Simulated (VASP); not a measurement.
Write the native input for VASP 6.6.1 that does the following.

* Task: single point
* Functional: PBE
* Potentials or basis: VASP PAW PBE potentials, release 64 (Eu, K_sv)
* Cutoff: 520 eV
* k mesh: 5 × 5 × 5
* Occupations: fermi-dirac, width 0.05 eV
* Spin: collinear spin, ferromagnetic start
* Starting moments: [7.0, 7.0, 7.0, 0.0] μB
* Dipole correction: no
* Further INCAR settings: ALGO = Normal; EDIFF = 1e-06; NBANDS = 42

The structure of KEu3 lies in POSCAR:

```
KEu3
1.0
    5.7649034332      0.0000000000      0.0000000000
    0.0000000000      5.7649034332      0.0000000000
    0.0000000000      0.0000000000      5.7649034332
Eu K
3 1
Direct
    0.5000000000      0.5000000000      0.0000000000
    0.5000000000      0.0000000000      0.5000000000
    0.0000000000      0.5000000000      0.5000000000
    0.0000000000      0.0000000000      0.0000000000
```

The input as run:

INCAR

```
SYSTEM = KEu3
PREC = Accurate
ENCUT = 520
EDIFF = 1E-6
ISMEAR = -1
SIGMA = 0.05
LREAL = .FALSE.
LASPH = .TRUE.
NELM = 150
ALGO = Normal
ISIF = 2
LWAVE = .FALSE.
LCHARG = .FALSE.
ISPIN = 2
MAGMOM = 7 7 7 0
LORBIT = 11
LMAXMIX = 6
GGA = PE
NBANDS = 42
```

KPOINTS

```
regular mesh
0
G
  5 5 5
  0 0 0
```

Potentials or basis: VASP PAW PBE potentials, release 64 (Eu, K_sv).

Run with:

```bash
$ cat potpaw_PBE.64/Eu/POTCAR potpaw_PBE.64/K_sv/POTCAR > POTCAR
$ mpirun -np 1 vasp_std > vasp.out
```

It gave:

```json
{"Pressure": "0.1 GPa", "Net moment": "22.48 μB per cell", "Site moments": "Eu +6.74; K +0.02 μB", "Valence electrons inside the program's atomic spheres": "Eu 14.74; K 7.58"}
```

Caveat: the highest band isn't always empty, so the run may have too few bands.

Run time: 15 min on 1 thread of Intel(R) Xeon(R) 6975P-C (Granite Rapids), with other jobs on the host, peak memory 0.48 GiB.

Checking the settings:

There is a warning in the output of the VASP run above:

```
Your highest band is occupied at some k-points! Unless you are
performing a calculation for an insulator or semiconductor, without
unoccupied bands, you have included TOO FEW BANDS!! Please increase
the parameter NBANDS in file INCAR to ensure that the highest band
is unoccupied at all k-points. It is always recommended to include
a few unoccupied bands to accelerate the convergence of
molecular-dynamics runs (even for insulators or semiconductors),
since the presence of unoccupied bands improves wavefunction
prediction and helps to suppress 'band-crossings'.
```

With 42 bands the highest one wasn't always empty. A run without an empty band can't tell whether further states should be occupied, and if they should, its results are off.

So the calculation was run again with this line in the INCAR, and nothing else changed:

```
NBANDS = 59
```

The warning no longer appears.

|  | first run | second run |
| --- | --- | --- |
| size of the cell's net moment (μB) | 22.48 | 22.60 |

With the change the net moment rises by 0.12 μB. As far as this setting goes, the second run's values are the better ones. The other settings and the input cell are as before, and weren't tested.

Both runs used VASP 6.6.1, the later one in a build with local bug fixes that don't change this comparison. The second took 9.2 min on one core of an Intel Xeon Platinum 8259CL, on a shared host.
